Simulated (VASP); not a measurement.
Write the native input for VASP 6.6.1 that does the following.

```yaml
Task: relaxation of cell and atoms
Functional: PBE
Potentials_or_basis: VASP PAW PBE potentials, recommended
Cutoff: 600 eV
k_mesh: 4 × 4 × 4
Occupations: gaussian, width 0.1 eV
Spin: no spin polarisation
Dipole: no
Potentials: Al Al, C C
```

The structure of Al5C lies in POSCAR:

```
Al5C
1.0
    0.0000000000      3.5383577900      3.5383577900
    3.5383577900      0.0000000000      3.5383577900
    3.5383577900      3.5383577900      0.0000000000
Al C
5 1
Direct
    0.2500000000      0.2500000000      0.2500000000
    0.1250000000      0.6250000000      0.6250000000
    0.6250000000      0.6250000000      0.6250000000
    0.6250000000      0.1250000000      0.6250000000
    0.6250000000      0.6250000000      0.1250000000
    0.0000000000      0.0000000000      0.0000000000
```

These files were run (other wordings do the same):

INCAR

```
SYSTEM = Al5C
  PREC = Accurate
  ENCUT = 600
  EDIFF = 1E-6
  ISMEAR = 0
  SIGMA = 0.1
  LREAL = .False.
  LASPH = .True.
  NELM = 60
  ALGO = Normal
  ISIF = 3
  LWAVE = .False.
  LCHARG = .False.
  GGA = PE
  IBRION = 2
  NSW = 90
  EDIFFG = -0.04
```

KPOINTS

```
regular mesh
0
Gamma
  4 4 4
  0 0 0
```

Potentials or basis: VASP PAW PBE potentials, recommended.

Run with:

```console
$ cat potpaw_PBE.64/Al/POTCAR potpaw_PBE.64/C/POTCAR > POTCAR
$ mpirun -np 1 vasp_std > vasp.out
```

Results of the run:

```
Relaxed volume               : 16.13 Å³/atom
Relaxed cell                 : a = 5.154 Å, b = 5.154 Å, c = 5.154 Å, α = 60.00°, β = 60.00°, γ = 60.00°
Space group after relaxing   : F-43m (No. 216)
Energy gained by relaxing    : 30.0 meV/atom
Ionic steps                  : 5
Pressure after relaxing      : -0.1 GPa
Largest force after relaxing : 0.023 eV/Å
```

Caveat: the k mesh is coarse (spacing up to 0.38 Å⁻¹), so the values aren't converged; an odd number of electrons without spin polarisation forces a metal; a magnetic or distorted state may lie lower.

Wall time 100 s on 1 thread of AMD EPYC 7571 (shared host), peak memory 0.19 GiB.

A closer look at the VASP input:

The output of the VASP run above holds a warning:

```
Your highest band is occupied at some k-points! Unless you are
performing a calculation for an insulator or semiconductor, without
unoccupied bands, you have included TOO FEW BANDS!! Please increase
the parameter NBANDS in file INCAR to ensure that the highest band
is unoccupied at all k-points. It is always recommended to include
a few unoccupied bands to accelerate the convergence of
molecular-dynamics runs (even for insulators or semiconductors),
since the presence of unoccupied bands improves wavefunction
prediction and helps to suppress 'band-crossings'.
```

With 13 bands the highest one wasn't always empty. A run without an empty band can't tell whether further states should be occupied, and if they should, its results are off.

So the calculation was run again with this line in the INCAR, all else as before:

```
NBANDS = 19
```

The warning no longer appears.

|  | first run | second run |
| --- | --- | --- |
| relaxed volume per atom (Å³) | 16.13 | 16.12 |
| relaxed length of the first cell vector (Å) | 5.154 | 5.153 |

Here the values hardly move, which could only be known by checking.

Both runs used VASP 6.6.1, the later one in a build with local bug fixes. The second took 54 s on one core of an Intel Xeon Platinum 8259CL, on a shared host.
